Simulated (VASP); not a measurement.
Write the native input for VASP 6.6.1 that does the following.

```yaml
Task: relaxation of cell and atoms
Functional: PBE
Potentials_or_basis: VASP PAW PBE potentials, release 64 (Ga_d, Sb)
Cutoff: 600 eV
k_mesh: 12 × 12 × 4
Occupations: gaussian, width 0.1 eV
Spin: no spin polarisation
Dipole_correction: no
Further_INCAR_settings: ALGO = Normal; EDIFF = 1e-07; IBRION = 2; EDIFFG = -0.01; NSW = 100; ISIF = 3
```

The structure of GaSb5 lies in POSCAR:

```
GaSb5
1.0
    3.3155672524      0.0000000000      0.0000000000
   -1.6577836262      2.8713654686      0.0000000000
    0.0000000000      0.0000000000     16.6696836286
Ga Sb
1 5
Direct
    0.0000000000      0.0000000000      0.0000000000
    0.6666666667      0.3333333333      0.8403181695
    0.0000000000      0.0000000000      0.6702019191
    0.6666666667      0.3333333333      0.5000000000
    0.0000000000      0.0000000000      0.3297980809
    0.6666666667      0.3333333333      0.1596818305
```

The cell was generated, and may not be a known phase.

The input as run:

INCAR

```
SYSTEM = GaSb5
PREC = Accurate
ENCUT = 600
EDIFF = 1E-7
ISMEAR = 0
SIGMA = 0.1
LREAL = .False.
LASPH = .True.
NELM = 100
ALGO = Normal
ISIF = 3
LWAVE = .False.
LCHARG = .False.
GGA = PE
IBRION = 2
NSW = 100
EDIFFG = -0.01
```

KPOINTS

```
regular mesh
0
Gamma
  12 12 4
  0 0 0
```

Potentials or basis: VASP PAW PBE potentials, release 64 (Ga_d, Sb).

Run with:

```sh
$ cat potpaw_PBE.64/Ga_d/POTCAR potpaw_PBE.64/Sb/POTCAR > POTCAR
$ mpirun -np 1 vasp_std > vasp.out
```

Results of the run:

| Quantity | Value |
| --- | --- |
| Relaxed volume | 26.26 Å³/atom |
| Relaxed cell | a = 3.373 Å, b = 3.373 Å, c = 15.995 Å, α = 90.00°, β = 90.00°, γ = 120.00° |
| Space group after relaxing (to 0.1 Å) | P-6m2 (No. 187) |
| Energy gained by relaxing | 6.5 meV/atom |
| Ionic steps | 26 |
| Pressure after relaxing | 0.0 GPa |

Caveat: the highest band isn't always empty, so the run may have too few bands.

It took 80 min on 1 thread of Intel(R) Xeon(R) Platinum 8488C (Sapphire Rapids), on a shared host, peak memory 0.52 GiB.

Follow-up:

The output of the VASP run above holds a warning:

```
Your highest band is occupied at some k-points! Unless you are
performing a calculation for an insulator or semiconductor, without
unoccupied bands, you have included TOO FEW BANDS!! Please increase
the parameter NBANDS in file INCAR to ensure that the highest band
is unoccupied at all k-points. It is always recommended to include
a few unoccupied bands to accelerate the convergence of
molecular-dynamics runs (even for insulators or semiconductors),
since the presence of unoccupied bands improves wavefunction
prediction and helps to suppress 'band-crossings'.
```

With 23 bands the highest one wasn't always empty. A run without an empty band can't tell whether further states should be occupied, and if they should, its results are off.

So the calculation was run again with this line in the INCAR, all else as before:

```
NBANDS = 33
```

The warning no longer appears.

|  | first run | second run |
| --- | --- | --- |
| relaxed volume per atom (Å³) | 26.26 | 26.26 |
| relaxed length of the first cell vector (Å) | 3.373 | 3.373 |
| relaxed length of the third cell vector (Å) | 15.995 | 15.988 |

Here the values hardly move, which could only be known by checking.

Both runs used VASP 6.6.1, the later one in a build with local bug fixes. The second took 42 min on one core of an Intel Xeon 6975P-C, on a shared host.
